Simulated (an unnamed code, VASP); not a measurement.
## Cross-check of PtS2 between VASP and the unnamed code

Aim: how closely do two programs agree when they are given the same cell, functional and k mesh? The cell is taken from a series of runs on this material, whose earlier steps may have relaxed, scaled, displaced or heated it; both programs get it as it stands.

Calculated with the unnamed code; plane waves, with VASP 6.6.1 beside it; PBE.

**1. The starting structure**

The cell holds 3 atoms: 1 Pt and 2 S. Cell: a = 3.416 Å, b = 3.468 Å, c = 30.000 Å, α = 90.0°, β = 90.0°, γ = 119.5°. Vacuum lies along c.

Coordinates:

```xyz
3
Lattice="3.4155 0.0000 0.0000 -1.7078 3.0183 0.0000 0.0000 0.0000 30.0000" Properties=species:S:1:pos:R:3
Pt    0.0000    2.0735   10.0000
S     1.7078    0.9754   11.4096
S     1.7078    0.9754    8.5904
```

**2. VASP: zone-centre phonons, PBE, pair 1**

Second derivatives magnify differences that forces hide, and they need a tight electronic threshold.

Lines of VASP's logs that name or quote its potential files are left out.

File INCAR:

```
SYSTEM = PtS2
PREC = Accurate
ENCUT = 500
EDIFF = 1E-08
NELM = 120
ISMEAR = 1
SIGMA = 0.2
LREAL = .FALSE.
ALGO = Normal
GGA = PE
NBANDS = 17
LASPH = .TRUE.
LORBIT = 11
LWAVE = .FALSE.
LCHARG = .FALSE.
ISIF = 2
LDIPOL = .TRUE.
IDIPOL = 3
DIPOL = 0.5 0.5 0.333
LVHAR = .TRUE.
IBRION = 8
GGA_COMPAT = .FALSE.
NELMDL = -8
KPAR = 2
```

File POSCAR:

```
PtS2
1.0
    3.4155340935      0.0000000000      0.0000000000
   -1.7077670467      3.0183054005      0.0000000000
    0.0000000000      0.0000000000     30.0000000000
Pt S
1 2
Direct
    0.3434906627      0.6869813253      0.3333333333
    0.6615880020      0.3231760040      0.3803208009
    0.6615880020      0.3231760040      0.2863458657
```

File KPOINTS:

```
Automatic mesh
0
Gamma
15 15 1
0 0 0
```

PAW data sets: Pt and S (PBE family, release 64).

Run with:

```console
$ mpirun -np 2 vasp_std
```

Numbers of over 12 decimals in the logs are rounded to 6 here.

What it wrote:

```text
[banner, memory and clock lines left out]
running    2 mpi-ranks, on    1 nodes
 distrk:  each k-point on    1 cores,    2 groups
 distr:  one band on    1 cores,    1 groups

 POSCAR found type information on POSCAR PtS
 POSCAR found :  2 types and       3 ions
 LDA part: xc-table for (Slater+PW92), standard interpolation
 POSCAR, INCAR and KPOINTS ok, starting setup
 FFT: planning ... GRIDC
 FFT: planning ... GRID_SOFT
 FFT: planning ... GRID
 WAVECAR not read
 entering main loop
       N       E                     dE             d eps       ncg     rms          rms(c)
DAV:   1     0.173207049884E+03    0.17321E+03   -0.69471E+03  2176   0.891E+02
DAV:   2     0.486116742378E+01   -0.16835E+03   -0.15930E+03  3577   0.165E+02
DAV:   3    -0.143321578388E+02   -0.19193E+02   -0.18954E+02  2752   0.699E+01
DAV:   4    -0.147283139183E+02   -0.39616E+00   -0.39134E+00  3063   0.117E+01
DAV:   5    -0.147370563421E+02   -0.87424E-02   -0.87341E-02  3059   0.167E+00
DAV:   6    -0.147373470654E+02   -0.29072E-03   -0.29072E-03  3281   0.289E-01
DAV:   7    -0.147373522709E+02   -0.52055E-05   -0.52054E-05  3124   0.307E-02
DAV:   8    -0.147373525057E+02   -0.23483E-06   -0.23508E-06  3333   0.539E-03    0.183E+01
DAV:   9    -0.140884983603E+02    0.64885E+00   -0.82657E+00  2975   0.235E+01    0.137E+01
DAV:  10    -0.138316518821E+02    0.25685E+00   -0.36102E+00  2696   0.186E+01    0.507E+00
DAV:  11    -0.136633959312E+02    0.16826E+00   -0.47984E-01  2605   0.588E+00    0.687E-01
DAV:  12    -0.136594996015E+02    0.38963E-02   -0.44703E-02  2834   0.156E+00    0.244E-01
DAV:  13    -0.136596792192E+02   -0.17962E-03   -0.22513E-03  2813   0.344E-01    0.176E-01
DAV:  14    -0.136597434419E+02   -0.64223E-04   -0.34252E-04  2700   0.168E-01    0.111E-01
[...]
DAV:  24    -0.136597148005E+02   -0.11233E-06   -0.11457E-08  2284   0.532E-04    0.545E-04
DAV:  25    -0.136597150323E+02   -0.23176E-06   -0.57547E-09  2162   0.273E-04    0.179E-04
DAV:  26    -0.136597150966E+02   -0.64354E-07   -0.14160E-09  2404   0.185E-04    0.146E-04
DAV:  27    -0.136597151522E+02   -0.55593E-07   -0.27706E-10  2256   0.883E-05    0.376E-05
DAV:  28    -0.136597151788E+02   -0.26572E-07   -0.49352E-10  2250   0.822E-05    0.658E-05
DAV:  29    -0.136597151951E+02   -0.16277E-07    0.16498E-10  2372   0.331E-05    0.143E-05
DAV:  30    -0.136597152073E+02   -0.12197E-07    0.17451E-10  2253   0.310E-05    0.310E-05
DAV:  31    -0.136597152119E+02   -0.46116E-08    0.21036E-10  2247   0.193E-05
   1 F= -.13659715E+02 E0= -.13660003E+02  d E =0.863370E-03
 Linear response reoptimize wavefunctions to high precision
DAV:   1    -0.136597152152E+02   -0.32992E-08    0.22379E-10  2269   0.132E-05
DAV:   2    -0.136597152152E+02    0.12733E-10    0.23317E-10  1989   0.287E-06
 Linear response DOF=           6
 Linear response progress:
  Degree of freedom:   1/  6
       N       E                     dE             d eps       ncg     rms          rms(c)
RMM:   1    -0.255766657492E+00   -0.25577E+00   -0.28648E-01  6809   0.330E+00
RMM:   2    -0.249525835644E+00    0.62408E-02   -0.80400E-03  5992   0.521E-01    0.209E-01
RMM:   3    -0.249401325495E+00    0.12451E-03   -0.53938E-04  6005   0.137E-01    0.126E-01
RMM:   4    -0.250018668882E+00   -0.61734E-03   -0.74603E-04  6296   0.150E-01    0.290E-02
RMM:   5    -0.250002012290E+00    0.16657E-04   -0.50947E-05  6284   0.450E-02    0.884E-03
RMM:   6    -0.250009598997E+00   -0.75867E-05   -0.27186E-06  6577   0.105E-02    0.206E-03
RMM:   8    -0.249990856885E+00    0.99979E-05   -0.29491E-07  6809   0.184E-03    0.606E-04
RMM:   9    -0.249986326700E+00    0.45302E-05   -0.93923E-07  6651   0.951E-04    0.132E-04
RMM:  10    -0.249984905537E+00    0.14212E-05    0.68626E-08  6971   0.307E-04    0.299E-05
RMM:  11    -0.249985052151E+00   -0.14661E-06   -0.41649E-07  7189   0.125E-04    0.235E-05
RMM:  12    -0.249985292617E+00   -0.24047E-06   -0.10435E-07  6907   0.822E-05    0.423E-06
RMM:  13    -0.249985337560E+00   -0.44943E-07    0.48966E-09  7252   0.586E-05    0.260E-06
RMM:  14    -0.249985358810E+00   -0.21250E-07    0.21478E-09  7086   0.558E-05    0.999E-07
[...]
RMM:  10    -0.248768118889E+00    0.92061E-06   -0.13867E-08  3881   0.434E-04    0.169E-04
RMM:  11    -0.248768129392E+00   -0.10503E-07   -0.14286E-08  3847   0.379E-04    0.837E-05
RMM:  12    -0.248768248884E+00   -0.11949E-06    0.90487E-09  4066   0.299E-04    0.436E-05
RMM:  13    -0.248768509229E+00   -0.26034E-06   -0.11617E-08  4022   0.233E-04    0.283E-05
RMM:  14    -0.248768424760E+00    0.84468E-07    0.51416E-09  4169   0.167E-04    0.124E-05
RMM:  15    -0.248768375700E+00    0.49060E-07    0.36797E-08  4188   0.881E-05    0.860E-06
RMM:  16    -0.248768295249E+00    0.80451E-07    0.82830E-09  4274   0.113E-04    0.499E-06
RMM:  17    -0.248768315184E+00   -0.19935E-07    0.18646E-08  4161   0.689E-05    0.379E-06
RMM:  18    -0.248768354407E+00   -0.39223E-07    0.13844E-08  4280   0.759E-05    0.171E-06
RMM:  19    -0.248768350122E+00    0.42849E-08    0.11413E-08  3991   0.585E-05    0.145E-06
 first order change of Fermi-energy  -0.49062E+00
 force on displaced ion       1 direction 2 :  -0.000  -4.083   0.000
 Linear response progress:
  Degree of freedom:   3/  6
[...]
RMM:  24    -0.279759457438E+00   -0.32636E-07    0.34897E-09  3859   0.534E-05    0.709E-07
RMM:  25    -0.279759504597E+00   -0.47159E-07    0.90247E-10  3838   0.529E-05    0.550E-07
RMM:  26    -0.279759518099E+00   -0.13502E-07   -0.39261E-09  3849   0.527E-05    0.323E-07
RMM:  27    -0.279759521486E+00   -0.33874E-08    0.27832E-09  3630   0.522E-05    0.134E-07
 first order change of Fermi-energy   0.10523E+00
 force on displaced ion       1 direction 3 :   0.000   0.003   0.104
 Linear response progress:
  Degree of freedom:   4/  6
       N       E                     dE             d eps       ncg     rms          rms(c)
RMM:   1    -0.968718168936E-01   -0.96872E-01    0.35443E-03  9294   0.200E+00
RMM:   2    -0.952382970479E-01    0.16335E-02   -0.26196E-03  6266   0.314E-01    0.116E-01
RMM:   3    -0.953143752050E-01   -0.76078E-04   -0.10785E-04  6225   0.661E-02    0.634E-02
RMM:   4    -0.954979928166E-01   -0.18362E-03   -0.30647E-05  6633   0.339E-02    0.120E-02
RMM:   5    -0.955195199307E-01   -0.21527E-04   -0.25660E-06  6926   0.880E-03    0.546E-03
RMM:   6    -0.955145802131E-01    0.49397E-05   -0.72918E-07  6919   0.491E-03    0.385E-03
RMM:   7    -0.955094352066E-01    0.51450E-05   -0.74407E-07  6810   0.249E-03    0.103E-03
RMM:   8    -0.955113794513E-01   -0.19442E-05   -0.30496E-07  6958   0.848E-04    0.449E-04
RMM:   9    -0.955122349418E-01   -0.85549E-06   -0.14222E-07  6925   0.447E-04    0.131E-04
RMM:  10    -0.955121480344E-01    0.86907E-07   -0.24352E-08  7110   0.154E-04    0.657E-05
RMM:  11    -0.955120245511E-01    0.12348E-06   -0.33603E-08  7010   0.130E-04    0.103E-05
RMM:  12    -0.955120518606E-01   -0.27309E-07   -0.72998E-08  7484   0.830E-05    0.718E-06
RMM:  13    -0.955120830779E-01   -0.31217E-07   -0.10515E-07  7103   0.793E-05    0.178E-06
RMM:  14    -0.955120816754E-01    0.14025E-08   -0.10097E-07  7225   0.741E-05    0.132E-06
RMM:  15    -0.955120801679E-01    0.15075E-08   -0.11153E-07  6741   0.731E-05    0.561E-07
RMM:  16    -0.955120804864E-01   -0.31844E-09   -0.12234E-07  6458   0.728E-05    0.259E-07
RMM:  17    -0.955120813828E-01   -0.89642E-09   -0.11559E-07  6418   0.727E-05    0.305E-07
RMM:  18    -0.955120815100E-01   -0.12719E-09   -0.11700E-07  6749   0.728E-05    0.170E-07
RMM:  19    -0.955120813990E-01    0.11100E-09   -0.11453E-07  6537   0.726E-05    0.945E-08
 first order change of Fermi-energy   0.23552E-02
 force on displaced ion       2 direction 1 :  -0.925  -0.029  -0.007
 Linear response progress:
  Degree of freedom:   5/  6
       N       E                     dE             d eps       ncg     rms          rms(c)
RMM:   1    -0.974382388253E-01   -0.97438E-01    0.12129E-02  5250   0.203E+00
RMM:   2    -0.958040536841E-01    0.16342E-02   -0.27458E-03  3586   0.320E-01    0.142E-01
RMM:   3    -0.959434699510E-01   -0.13942E-03   -0.17955E-04  3813   0.788E-02    0.799E-02
RMM:   4    -0.962527921963E-01   -0.30932E-03   -0.28840E-04  3923   0.711E-02    0.798E-02
RMM:   5    -0.961457767838E-01    0.10702E-03   -0.14730E-04  3926   0.495E-02    0.151E-02
RMM:   6    -0.961523317046E-01   -0.65549E-05   -0.21148E-06  3869   0.155E-02    0.633E-03
RMM:   7    -0.961404255643E-01    0.11906E-04   -0.16986E-07  3874   0.624E-03    0.169E-03
RMM:   8    -0.961384352428E-01    0.19903E-05   -0.20993E-07  3960   0.140E-03    0.799E-04
RMM:   9    -0.961415246869E-01   -0.30894E-05   -0.13278E-07  3887   0.758E-04    0.201E-04
RMM:  10    -0.961415016654E-01    0.23022E-07   -0.20757E-08  3974   0.243E-04    0.112E-04
RMM:  11    -0.961411956259E-01    0.30604E-06   -0.60059E-09  3947   0.250E-04    0.534E-05
RMM:  12    -0.961413385817E-01   -0.14296E-06    0.37782E-08  4108   0.120E-04    0.369E-05
RMM:  13    -0.961413690846E-01   -0.30503E-07    0.81119E-08  4016   0.217E-04    0.217E-05
RMM:  14    -0.961413635080E-01    0.55766E-08    0.16334E-07  4202   0.115E-04    0.113E-05
RMM:  15    -0.961413342250E-01    0.29283E-07    0.25637E-08  4197   0.102E-04    0.608E-06
RMM:  16    -0.961413181301E-01    0.16095E-07   -0.84607E-08  4278   0.904E-05    0.376E-06
RMM:  17    -0.961413193108E-01   -0.11807E-08   -0.44985E-08  4234   0.794E-05    0.221E-06
 first order change of Fermi-energy   0.24500E+00
 force on displaced ion       2 direction 2 :  -0.000  -2.435  -0.825
 Linear response progress:
  Degree of freedom:   6/  6
       N       E                     dE             d eps       ncg     rms          rms(c)
RMM:   1    -0.148665297131E+00   -0.14867E+00    0.56135E-02  5831   0.212E+00
RMM:   2    -0.141487086313E+00    0.71782E-02   -0.59617E-03  3795   0.549E-01    0.453E-01
RMM:   3    -0.154521141818E+00   -0.13034E-01   -0.35619E-02  4176   0.669E-01    0.746E-01
RMM:   4    -0.135343370821E+00    0.19178E-01   -0.10707E-02  3956   0.417E-01    0.158E-01
RMM:   5    -0.135333459659E+00    0.99112E-05   -0.43413E-04  3840   0.107E-01    0.509E-02
RMM:   6    -0.135503117182E+00   -0.16966E-03   -0.17723E-05  3853   0.252E-02    0.227E-02
RMM:   7    -0.135600709249E+00   -0.97592E-04   -0.98005E-06  3886   0.150E-02    0.792E-03
RMM:   8    -0.135621577884E+00   -0.20869E-04   -0.17874E-06  3842   0.717E-03    0.300E-03
RMM:   9    -0.135668427067E+00   -0.46849E-04   -0.12840E-06  3866   0.402E-03    0.162E-03
RMM:  10    -0.135702053605E+00   -0.33627E-04   -0.80398E-07  3929   0.274E-03    0.102E-03
RMM:  11    -0.135733856190E+00   -0.31803E-04   -0.12733E-06  3875   0.222E-03    0.395E-04
RMM:  12    -0.135749008944E+00   -0.15153E-04   -0.14329E-06  4077   0.116E-03    0.228E-04
RMM:  13    -0.135754904931E+00   -0.58960E-05   -0.70199E-07  4084   0.129E-03    0.129E-04
RMM:  14    -0.135754602287E+00    0.30264E-06   -0.76344E-07  4126   0.447E-04    0.808E-05
RMM:  15    -0.135754564209E+00    0.38078E-07   -0.24523E-07  4187   0.433E-04    0.452E-05
RMM:  16    -0.135753078036E+00    0.14862E-05    0.14948E-07  4180   0.272E-04    0.359E-05
RMM:  17    -0.135752053573E+00    0.10245E-05   -0.19847E-07  4161   0.191E-04    0.159E-05
RMM:  18    -0.135751243344E+00    0.81023E-06    0.18969E-07  4129   0.139E-04    0.112E-05
RMM:  19    -0.135751098459E+00    0.14489E-06    0.79701E-08  4108   0.874E-05    0.382E-06
RMM:  20    -0.135750968823E+00    0.12964E-06    0.69428E-08  4130   0.928E-05    0.129E-06
RMM:  21    -0.135750972069E+00   -0.32465E-08    0.64540E-08  3973   0.729E-05    0.114E-06
 first order change of Fermi-energy  -0.76791E+00
 force on displaced ion       2 direction 3 :  -0.000  -0.803  -6.832
 Linear response finished
```

OUTCAR, selected parts (step 2):

```text
ion  position               nearest neighbor table
   1  0.343  0.687  0.333-   3 2.38   2 2.38   3 2.47   2 2.47   3 2.47   2 2.47
   2  0.662  0.323  0.380-   1 2.38   1 2.47   1 2.47
   3  0.662  0.323  0.286-   1 2.38   1 2.47   1 2.47

  LATTYP: Found a base centered orthorhombic cell.
 ALAT       =     3.4155340935
 B/A-ratio  =     1.7673987832
 C/A-ratio  =     8.7833993685

 Subroutine GETGRP returns: Found  4 space group operations
 (whereof  2 operations were pure point group operations)

The static configuration has the point symmetry C_1h.
 The point group associated with its full space group is C_2v.

 Found     64 irreducible k-points:

   k-points           NKPTS =     64   k-points in BZ     NKDIM =     64   number of bands    NBANDS=     17

   dimension x,y,z NGX =    28 NGY =   28 NGZ =  224
   dimension x,y,z NGXF=    56 NGYF=   56 NGZF=  448

   ENCUT  =  500.0 eV  36.75 Ry    6.06 a.u.   6.23  6.32 54.70*2*pi/ulx,y,z

   NELECT =      22.0000    total number of electrons

 k-points in reciprocal lattice and weights: Automatic mesh
   0.00000000  0.00000000  0.00000000       0.004
   0.06666667  0.00000000  0.00000000       0.018
   0.13333333  0.00000000  0.00000000       0.018
   0.20000000  0.00000000  0.00000000       0.018
   0.26666667  0.00000000  0.00000000       0.018
   0.33333333  0.00000000  0.00000000       0.018
   0.40000000  0.00000000  0.00000000       0.018
   0.46666667  0.00000000  0.00000000       0.018
   0.00000000  0.06666667  0.00000000       0.009
[...]
0.00000000  0.46666667  0.00000000       0.009
   0.06666667  0.46666667  0.00000000       0.009

 dipolmoment           0.000000      0.000000      0.000001 electrons x Angstroem

 average (electrostatic) potential at core
       1 -77.8690       2 -95.6128       3 -95.6128

  Total        0.2427922      0.6170798     -0.1463065      0.0000000      0.0000000      0.0000000
  in kB        1.2577730      3.1967511     -0.7579333      0.0000000      0.0000000      0.0000000
  external PRESSURE =       1.2321969 kB  Pullay stress =       0.0000000 kB

  energy-cutoff  :      500.00
  volume of cell :      309.27
      direct lattice vectors                 reciprocal lattice vectors
     3.415534093  0.000000000  0.000000000     0.292779979  0.165655868  0.000000000
    -1.707767047  3.018305401  0.000000000     0.000000000  0.331311735  0.000000000
     0.000000000  0.000000000 30.000000000     0.000000000  0.000000000  0.033333333

 POSITION                                       TOTAL-FORCE (eV/Angst)
 -----------------------------------------------------------------------------------
      0.00000      2.07352     10.00000         0.000000      0.006935      0.000000
      1.70777      0.97544     11.40962        -0.000000     -0.003468     -0.042241
      1.70777      0.97544      8.59038        -0.000000     -0.003468      0.042241
 -----------------------------------------------------------------------------------
    total drift:                               -0.000000     -0.000012      0.000052

 Eigenvectors and eigenvalues of the dynamical matrix
 ----------------------------------------------------

   1 f  =    9.299148 THz    58.428268 2PiTHz  310.186178 cm-1    38.458167 meV
             X         Y         Z           dx          dy          dz
      0.000000  2.073519 10.000000     0.000000    0.010473   -0.000000
      1.707767  0.975444 11.409624    -0.000000   -0.012816   -0.706952
      1.707767  0.975444  8.590376    -0.000000   -0.012816    0.706952

   2 f  =    5.752671 THz    36.145097 2PiTHz  191.888445 cm-1    23.791124 meV
             X         Y         Z           dx          dy          dz
      0.000000  2.073519 10.000000    -0.000000    0.000000   -0.244278
      1.707767  0.975444 11.409624     0.000000    0.526314    0.439497
      1.707767  0.975444  8.590376    -0.000000   -0.526314    0.439497

   3 f  =    4.549942 THz    28.588131 2PiTHz  151.769739 cm-1    18.817041 meV
             X         Y         Z           dx          dy          dz
      0.000000  2.073519 10.000000     0.000000    0.496609    0.000000
      1.707767  0.975444 11.409624    -0.000000   -0.613572    0.014802
      1.707767  0.975444  8.590376    -0.000000   -0.613572   -0.014802

   4 f  =    3.645731 THz    22.906806 2PiTHz  121.608511 cm-1    15.077527 meV
             X         Y         Z           dx          dy          dz
      0.000000  2.073519 10.000000    -0.000000   -0.000000    0.000000
      1.707767  0.975444 11.409624     0.707107   -0.000000   -0.000000
      1.707767  0.975444  8.590376    -0.707107    0.000000   -0.000000

   5 f  =    2.872755 THz    18.050052 2PiTHz   95.824792 cm-1    11.880755 meV
             X         Y         Z           dx          dy          dz
      0.000000  2.073519 10.000000    -0.000000   -0.000000   -0.049886
      1.707767  0.975444 11.409624    -0.000000    0.445806   -0.547734
      1.707767  0.975444  8.590376     0.000000   -0.445806   -0.547734

   6 f  =    1.036216 THz     6.510738 2PiTHz   34.564451 cm-1     4.285444 meV
             X         Y         Z           dx          dy          dz
      0.000000  2.073519 10.000000     0.497561   -0.000000   -0.000000
      1.707767  0.975444 11.409624    -0.613365    0.000000   -0.000000
      1.707767  0.975444  8.590376    -0.613365    0.000000    0.000000

   7 f/i=    0.000187 THz     0.001174 2PiTHz    0.006232 cm-1     0.000773 meV
             X         Y         Z           dx          dy          dz
      0.000000  2.073519 10.000000     0.867429   -0.000000    0.000000
      1.707767  0.975444 11.409624     0.351829   -0.000000   -0.000000
      1.707767  0.975444  8.590376     0.351829   -0.000000    0.000000

   8 f/i=    0.003661 THz     0.023001 2PiTHz    0.122107 cm-1     0.015139 meV
             X         Y         Z           dx          dy          dz
      0.000000  2.073519 10.000000    -0.000000   -0.867911   -0.000000
      1.707767  0.975444 11.409624    -0.000000   -0.351233   -0.000061
      1.707767  0.975444  8.590376    -0.000000   -0.351233    0.000061

   9 f/i=    1.505481 THz     9.459218 2PiTHz   50.217453 cm-1     6.226168 meV
             X         Y         Z           dx          dy          dz
      0.000000  2.073519 10.000000     0.000000    0.000000   -0.968421
      1.707767  0.975444 11.409624    -0.000000   -0.155724   -0.082645
      1.707767  0.975444  8.590376     0.000000    0.155724   -0.082645

 ELASTIC MODULI CONTR FROM IONIC RELAXATION (kBar)
 Direction    XX          YY          ZZ          XY          YZ          ZX
 --------------------------------------------------------------------------------
 XX        -131.0299    -94.3074   -164.5988     -0.0000      0.0000      0.0000
 YY         -94.3074   -267.0868   -200.0349     -0.0000      0.0000     -0.0000
 ZZ        -164.5988   -200.0349   -240.1652     -0.0000      0.0000     -0.0000
 XY          -0.0000     -0.0000     -0.0000   -141.5062      0.0000      0.0000
 YZ           0.0000      0.0000      0.0000      0.0000    -63.9078     -0.0000
 ZX           0.0000     -0.0000     -0.0000      0.0000     -0.0000    -32.6065
 --------------------------------------------------------------------------------

 vacuum level on the upper side and lower side of the slab         2.159         2.159
```

Energies printed during the response cycles are not total energies of the cell.

**Going back: the dipole correction in a response run**

The input of VASP's phonon run in step 2 combines linear response (IBRION = 8) with the dipole correction (LDIPOL). VASP doesn't warn of that, but in this version the combination can spoil the modes that move atoms along the normal. The modes show it: a free slab can be moved in any direction at no cost, so three of them must be zero, yet only two lie within 10 cm⁻¹ of zero.

The rerun leaves the dipole correction out. Changes to INCAR:

```diff
-LDIPOL = .TRUE.
-IDIPOL = 3
-DIPOL = 0.5 0.5 0.333
-LVHAR = .TRUE.
-KPAR = 2
+KPAR = 8
```

KPAR shares the k points among the ranks. The runs of the test:

| run | LDIPOL |
| --- | --- |
| first run | on |
| rerun | off |
| finite displacements | on |

The modes in cm⁻¹, with imaginary ones negative and each column sorted, so that a row need not be the same vibration throughout:

| no. | first run | rerun | finite displacements |
| --- | --- | --- | --- |
| 1 | -50.2 | -0.6 | -1.3 |
| 2 | -0.1 | -0.2 | -0.5 |
| 3 | 0.0 | 0.0 | -0.1 |
| 4 | 34.6 | 34.6 | 28.3 |
| 5 | 95.8 | 38.8 | 34.5 |
| 6 | 121.6 | 121.6 | 120.4 |
| 7 | 151.8 | 151.7 | 151.7 |
| 8 | 191.9 | 183.7 | 183.1 |
| 9 | 310.2 | 309.9 | 309.9 |

Finite displacements (IBRION = 6) are an independent check, and do work with the dipole correction. Row by row, the rerun and that check differ most at no. 4 (34.6 against 28.3 cm⁻¹). Where the two methods differ, the frequency stays in doubt. The first run was on 2 MPI ranks of Intel Xeon 6975P-C (Granite Rapids), shared host. The new runs used another build of VASP 6.6.1, on 8 MPI ranks of AMD EPYC (Zen 3) in a virtual machine, shared host.

Row by row, the first run and the rerun differ most at no. 1 (-50.2 against -0.6 cm⁻¹), no. 5 (95.8 against 38.8 cm⁻¹) and no. 8 (191.9 against 183.7 cm⁻¹). The new values replace the first ones. The other numbers above are still those of the first settings.

(Part 1 of 2 ends here.)

[Lines on the potential files, build, host, timing and source positions are cut from VASP's logs without a mark.]

[Logs are printed without paths, hosts, clocks, repeated set-up lines and the standing remarks that a program may print on its own settings, such as how far it seeks lower states.]

[Hosts, paths, dates, database ids (printed as entryN), source tags and the programs' standing remarks are cut or masked in the printed files.]

[VASP runs that did not converge can be left out without a line of their own.]
